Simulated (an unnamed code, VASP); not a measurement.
**Cross-check of ZnS2 between VASP and the unnamed code**

Aim: how closely do two programs agree when they are given the same cell, functional and k mesh? The cell is taken from a series of runs on this material, whose earlier steps may have relaxed, scaled, displaced or heated it; both programs get it as it stands.

Main program and level: unnamed code; plane waves, with VASP 6.6.1 beside it; PBE0.

### Step 1. Starting point

It takes space group Pa-3 (No. 205, cubic). Conventional cell: a = 5.945 Å, b = 5.945 Å, c = 5.945 Å, α = 90.00°, β = 90.00°, γ = 90.00°. Nearest to Zn lie 6 S at 2.52 Å. S has 1 S at 2.06 Å and 3 Zn at 2.52 Å nearest. Farther neighbours and most contacts between anions are not listed.

### Step 2. VASP: G0W0 gap, PBE0

Quasiparticle shifts depend on high empty states and on the cores, so they are the hardest test of two PAW sets.

Lines of VASP's logs that name or quote its potential files are left out.

The run reads the wave functions of an earlier VASP run, which isn't shown here.

INCAR reads:

```
SYSTEM = ZnS2
PREC = Accurate
ENCUT = 430
ISMEAR = 0
SIGMA = 0.01
LREAL = .FALSE.
LHFCALC = .TRUE.
AEXX = 0.25
GGA = PE
LASPH = .TRUE.
NBANDS = 512
PRECFOCK = Fast
ALGO = EVGW0
NELMGW = 1
ENCUTGW = 96
NOMEGA = 64
NBANDSGW = 72
LWAVE = .FALSE.
LCHARG = .FALSE.
```

POSCAR reads:

```
ZnS2
1.0
    5.9454304600      0.0000000000      0.0000000000
    0.0000000000      5.9454304600      0.0000000000
    0.0000000000      0.0000000000      5.9454304600
Zn S
4 8
Direct
    0.5000000000      0.5000000000      0.0000000000
    0.5000000000      0.0000000000      0.5000000000
    0.0000000000      0.5000000000      0.5000000000
    0.0000000000      0.0000000000      0.0000000000
    0.1002463900      0.8997536100      0.3997536100
    0.8997536100      0.3997536100      0.1002463900
    0.3997536100      0.1002463900      0.8997536100
    0.6002463900      0.6002463900      0.6002463900
    0.8997536100      0.1002463900      0.6002463900
    0.1002463900      0.6002463900      0.8997536100
    0.6002463900      0.8997536100      0.1002463900
    0.3997536100      0.3997536100      0.3997536100
```

KPOINTS reads:

```
Automatic mesh
0
Gamma
2 2 2
0 0 0
```

PAW data sets: Zn_sv_GW and S_GW (PBE family, release 64).

Started as:

```sh
export OMP_NUM_THREADS=3
mpirun -np 1 vasp_std
```

Numbers of over 12 decimals in the logs are rounded to 6 here.

Log:

```text
[banner, memory and clock lines left out]
running    1 mpi-ranks, on    1 nodes
 distrk:  each k-point on    1 cores,    1 groups
 distr:  one band on    1 cores,    1 groups
 Offloading initialized ...    1 GPUs detected
 POSCAR found type information on POSCAR ZnS
 POSCAR found :  2 types and      12 ions
|                                                                             |
|           W    W    AA    RRRRR   N    N  II  N    N   GGGG   !!!           |
|           W    W   A  A   R    R  NN   N  II  NN   N  G    G  !!!           |
|           W    W  A    A  R    R  N N  N  II  N N  N  G       !!!           |
|           W WW W  AAAAAA  RRRRR   N  N N  II  N  N N  G  GGG   !            |
|           WW  WW  A    A  R   R   N   NN  II  N   NN  G    G                |
|           W    W  A    A  R    R  N    N  II  N    N   GGGG   !!!           |
|                                                                             |
|     The default for ENCUTGWSOFT is different in this version of VASP.       |
|     please manually set ENCUTGWSOFT =96 in the INCAR file.                  |
|                                                                             |

 LDA part: xc-table for (Slater+PW92), standard interpolation
 found WAVECAR, reading the header
 POSCAR, INCAR and KPOINTS ok, starting setup
 FFT: planning ... GRIDC
 FFT: planning ... GRID_SOFT
 FFT: planning ... GRID
 reading WAVECAR
 the WAVECAR file was read successfully
 initial charge from wavefunction

 The Fermi energy was updated, please check that it is located mid-gap
 values below the HOMO (VB) or above the LUMO (CB) will cause erroneous energies
 E-fermi :   6.5733

 calculate exact exchange contribution
 the WAVEDER file was read successfully
energies w=
    0.000    0.000    1.657    0.000    3.310    0.000    4.957    0.000
    6.594    0.000    8.219    0.000    9.830    0.000   11.423    0.000
   12.999    0.000   14.556    0.000   16.092    0.000   17.609    0.000
   19.106    0.000   20.584    0.000   22.044    0.000   23.486    0.000
   24.913    0.000   26.326    0.000   27.726    0.000   29.117    0.000
   30.499    0.000   31.876    0.000   33.250    0.000   34.623    0.000
   35.998    0.000   37.379    0.000   38.767    0.000   40.167    0.000
   41.582    0.000   43.014    0.000   44.469    0.000   45.951    0.000
   47.463    0.000   49.011    0.000   50.600    0.000   52.235    0.000
   53.924    0.000   55.674    0.000   57.491    0.000   59.386    0.000
   61.369    0.000   63.450    0.000   65.643    0.000   67.962    0.000
   70.426    0.000   73.054    0.000   75.869    0.000   78.899    0.000
   82.177    0.000   85.742    0.000   89.640    0.000   93.930    0.000
   98.680    0.000  103.977    0.000  109.932    0.000  116.681    0.000
  124.403    0.000  133.333    0.000  143.785    0.000  156.187    0.000
  171.145    0.000  189.535    0.000  212.681    0.000  242.678    0.000
 responsefunction array rank=     468
 LDA part: xc-table for (Slater+PW92), standard interpolation

 allocating  64 responsefunctions rank=   468
 shmem allocating  64 responsefunctions rank=   468
 response function shared by NCSHMEM nodes    1
 Doing            64  frequencies on each core in blocks of            64
NQ=   1    0.0000    0.0000    0.0000,
|.........|.........|.........|.........|.........|.........|.........|.........
 performed        753000 updates of chi_q(r,r)
 total number of BLAS operations       1281.36 Gflops
NQ=   2    0.5000    0.0000    0.0000,
|.........|.........|.........|.........|.........|.........|.........|.........
 performed       1801000 updates of chi_q(r,r)
 total number of BLAS operations       3102.99 Gflops
NQ=   3    0.5000    0.5000    0.0000,
|.........|.........|.........|.........|.........|.........|.........|.........
 performed       2849000 updates of chi_q(r,r)
 total number of BLAS operations       4940.30 Gflops
NQ=   4    0.5000    0.5000    0.5000,
|.........|.........|.........|.........|.........|.........|.........|.........
 performed       3602000 updates of chi_q(r,r)
 total number of BLAS operations       6065.51 Gflops
 resolving degeneracies of screened two electron integrals

 calculate QP shifts <psi_nk| G(iteration)W_0 |psi_nk>: iteration 1
 entering main loop
```

OUTCAR, selected parts (step 2):

```text
ion  position               nearest neighbor table
   1  0.500  0.500  0.000-   8 2.52  12 2.52   6 2.52  10 2.52  11 2.52   7 2.52
   2  0.500  0.000  0.500-   7 2.52  11 2.52   8 2.52   9 2.52   5 2.52  12 2.52
   3  0.000  0.500  0.500-   6 2.52  10 2.52   8 2.52   9 2.52   5 2.52  12 2.52
   4  0.000  0.000  0.000-   5 2.52   9 2.52   7 2.52   6 2.52  10 2.52  11 2.52
   5  0.100  0.900  0.400-   9 2.06   4 2.52   2 2.52   3 2.52
   6  0.900  0.400  0.100-  10 2.06   3 2.52   4 2.52   1 2.52
   7  0.400  0.100  0.900-  11 2.06   2 2.52   4 2.52   1 2.52
   8  0.600  0.600  0.600-  12 2.06   1 2.52   3 2.52   2 2.52
   9  0.900  0.100  0.600-   5 2.06   4 2.52   2 2.52   3 2.52
  10  0.100  0.600  0.900-   6 2.06   3 2.52   4 2.52   1 2.52
  11  0.600  0.900  0.100-   7 2.06   2 2.52   4 2.52   1 2.52
  12  0.400  0.400  0.400-   8 2.06   1 2.52   3 2.52   2 2.52

  LATTYP: Found a simple cubic cell.
 ALAT       =     5.9454304600

 Subroutine GETGRP returns: Found 24 space group operations
 (whereof  6 operations were pure point group operations)

The static configuration has the point symmetry S_6 .
 The point group associated with its full space group is T_h .

 Found      4 irreducible k-points:

   k-points           NKPTS =      4   k-points in BZ     NKDIM =      8   number of bands    NBANDS=    512

   dimension x,y,z NGX =    40 NGY =   40 NGZ =   40
   dimension x,y,z NGXF=    80 NGYF=   80 NGZF=   80

   ENCUT  =  430.0 eV  31.60 Ry    5.62 a.u.  10.05 10.05 10.05*2*pi/ulx,y,z

   NELECT =     128.0000    total number of electrons

  energy-cutoff  :      430.00
  volume of cell :      210.16
      direct lattice vectors                 reciprocal lattice vectors
     5.945430460  0.000000000  0.000000000     0.168196400  0.000000000  0.000000000
     0.000000000  5.945430460  0.000000000     0.000000000  0.168196400  0.000000000
     0.000000000  0.000000000  5.945430460     0.000000000  0.000000000  0.168196400

 k-points in reciprocal lattice and weights: Automatic mesh
   0.00000000  0.00000000  0.00000000       0.125
   0.50000000  0.00000000  0.00000000       0.375
   0.50000000  0.50000000  0.00000000       0.375
   0.50000000  0.50000000  0.50000000       0.125

 E-fermi :   6.5733

 QP shifts <psi_nk| G(iteration)W_0 |psi_nk>: iteration 1
 for sc-GW calculations column KS-energies equals QP-energies in previous step
 and V_xc(KS)=  KS-energies - (<T + V_ion + V_H > + <T+V_H+V_ion>^1  + <V_x>^1)
 k-point   1 :       0.0000    0.0000    0.0000
  band No.  KS-energies  QP-energies   sigma(KS)   V_xc(KS)     V^pw_x(r,r')   Z            occupation Imag(sigma)
    ...
     61       3.9902       4.0773     -15.7622     -15.8696     -17.8696       0.8118       2.0000       0.3372
     62       3.9902       4.0773     -15.7622     -15.8696     -17.8696       0.8118       2.0000       0.3372
     63       4.7348       4.8588     -16.1675     -16.3197     -18.2337       0.8149       2.0000       0.3218
     64       4.7348       4.8588     -16.1675     -16.3197     -18.2337       0.8149       2.0000       0.3218
     65       8.4119       8.6545     -10.3882     -10.6853      -6.6030       0.8166       0.0000      -0.3943
     66       9.1587       9.4101     -11.6649     -11.9713      -7.6525       0.8202       0.0000      -0.3863
     67       9.6795      10.0087     -11.5339     -11.9414      -7.4530       0.8077       0.0000      -0.4600
     68       9.6795      10.0087     -11.5339     -11.9414      -7.4530       0.8077       0.0000      -0.4600
    ...

 k-point   2 :       0.5000    0.0000    0.0000
  band No.  KS-energies  QP-energies   sigma(KS)   V_xc(KS)     V^pw_x(r,r')   Z            occupation Imag(sigma)
    ...
     61       2.8503       2.9486     -15.3571     -15.4784     -17.6164       0.8099       2.0000       0.3784
     62       2.8503       2.9486     -15.3571     -15.4784     -17.6164       0.8099       2.0000       0.3784
     63       4.5306       4.6548     -15.8286     -15.9813     -17.8499       0.8137       2.0000       0.3218
     64       4.5306       4.6548     -15.8286     -15.9813     -17.8499       0.8137       2.0000       0.3218
     65       8.6034       8.8371     -11.1394     -11.4256      -7.3644       0.8166       0.0000      -0.3872
     66       8.6034       8.8371     -11.1394     -11.4256      -7.3644       0.8166       0.0000      -0.3872
     67       8.6413       8.8648     -11.0190     -11.2926      -7.2698       0.8167       0.0000      -0.3870
     68       8.6413       8.8648     -11.0190     -11.2926      -7.2698       0.8167       0.0000      -0.3870
    ...

 k-point   3 :       0.5000    0.5000    0.0000
  band No.  KS-energies  QP-energies   sigma(KS)   V_xc(KS)     V^pw_x(r,r')   Z            occupation Imag(sigma)
    ...
     61       3.0196       3.1127     -15.3209     -15.4356     -17.5277       0.8116       2.0000       0.3705
     62       3.0196       3.1127     -15.3209     -15.4356     -17.5277       0.8116       2.0000       0.3705
     63       3.0196       3.1127     -15.3209     -15.4356     -17.5277       0.8116       2.0000       0.3705
     64       3.0196       3.1127     -15.3209     -15.4356     -17.5277       0.8116       2.0000       0.3705
     65       8.4595       8.6769     -10.9889     -11.2540      -7.2579       0.8202       0.0000      -0.3741
     66       8.4595       8.6769     -10.9889     -11.2540      -7.2579       0.8202       0.0000      -0.3741
     67       8.4595       8.6769     -10.9889     -11.2540      -7.2579       0.8202       0.0000      -0.3741
     68       8.4595       8.6769     -10.9889     -11.2540      -7.2579       0.8202       0.0000      -0.3741
    ...

 k-point   4 :       0.5000    0.5000    0.5000
  band No.  KS-energies  QP-energies   sigma(KS)   V_xc(KS)     V^pw_x(r,r')   Z            occupation Imag(sigma)
    ...
     61       2.3118       2.3674     -13.7428     -13.8115     -15.8987       0.8095       2.0000       0.4032
     62       2.3118       2.3674     -13.7428     -13.8115     -15.8987       0.8095       2.0000       0.4032
     63       2.3118       2.3674     -13.7428     -13.8115     -15.8987       0.8095       2.0000       0.4032
     64       2.3118       2.3674     -13.7428     -13.8115     -15.8987       0.8095       2.0000       0.4032
     65       8.6700       8.8879     -11.0774     -11.3426      -7.3498       0.8217       0.0000      -0.3717
     66       8.6700       8.8879     -11.0774     -11.3426      -7.3498       0.8217       0.0000      -0.3717
     67       8.6700       8.8879     -11.0774     -11.3426      -7.3498       0.8217       0.0000      -0.3717
     68       8.6700       8.8879     -11.0774     -11.3426      -7.3498       0.8217       0.0000      -0.3717
    ...
```

The k-mesh is coarse for unscreened exact exchange, which converges slowly with it.

### Correction: the frequency grid was too coarse

VASP gave no warning about it, but the frequency grid of VASP's run of step 2 is coarse. With NOMEGA = 64 and the range left to VASP, the grid reaches 243 eV, and near 10 eV its points lie 1.59 eV apart. A coarse grid also brings a wide broadening, because the default CSHIFT goes as OMEGAMAX/NOMEGA, and that shifts the quasiparticle levels.

The cure is more frequencies, with the end of the grid's dense part (OMEGAMAX) set by hand. CSHIFT is fixed as well, or the broadening would change with every grid. After a fresh ground state and empty bands, the GW step runs with these changes:

```diff
-NOMEGA = 64
+NOMEGA = 384
+MAXMEM = 1400
+OMEGAMAX = 30
+CSHIFT = 0.2
```

MAXMEM only caps each rank's memory. Started by `mpirun -np 32 vasp_std`, it gives these band edges in OUTCAR:

```text
 k-point   1 :       0.0000    0.0000    0.0000
  band No.  KS-energies  QP-energies   sigma(KS)   V_xc(KS)     V^pw_x(r,r')   Z            occupation Imag(sigma)
    ...
     64       4.7348       4.9405     -16.0630     -16.3197     -18.2337       0.8014       2.0000       0.0246
     65       8.4119       8.4948     -10.5820     -10.6853      -6.6030       0.8033       0.0000      -0.0373
```

One finer run alone wouldn't show convergence, so it is part of a series:

| run | NOMEGA | OMEGAMAX (eV) | CSHIFT (eV) | spacing near 10 eV (eV) | gap (eV) |
| --- | --- | --- | --- | --- | --- |
| first run | 64 | default | default | 1.59 | 3.796 |
| the same again | 64 | default | default | 1.59 | 3.796 |
| test | 192 | 30 | 0.4 | 0.30 | 3.563 |
| test | 192 | 30 | 0.2 | 0.30 | 3.555 |
| rerun | 384 | 30 | 0.2 | 0.15 | 3.554 |

Doubling the grid from 192 to 384 points moves the gap by 1 meV. Halving the broadening from 0.4 to 0.2 eV moves it by 8 meV. That leaves about 0.02 eV of doubt from the frequency integration. The first run was on 1 × NVIDIA H100 80GB HBM3 (shared with other runs) with 1 MPI rank × 3 threads of AMD EPYC 7R13 (Zen 3), shared host. The new runs used another build of VASP 6.6.1, on 32 MPI ranks of AMD EPYC (Zen 5) in a virtual machine, shared host.

The quasiparticle gap on this mesh is 3.55 eV, not 3.80 eV: the first grid put it 0.24 eV (7 %) too high. Anything else that rests on VASP's first quasiparticle levels still carries the first grid's error. Convergence in the bands, the response cutoff and the k mesh is a separate matter, which this test doesn't settle.

[end of part 1 of 2]

[Lines on the potential files, build, host, timing and source positions are cut from VASP's logs without a mark.]

[Logs are printed without paths, hosts, clocks, repeated set-up lines and the standing remarks that a program may print on its own settings, such as how far it seeks lower states.]

[Hosts, paths, dates, database ids (printed as entryN), source tags and the programs' standing remarks are cut or masked in the printed files.]

[VASP runs that did not converge can be left out without a line of their own.]
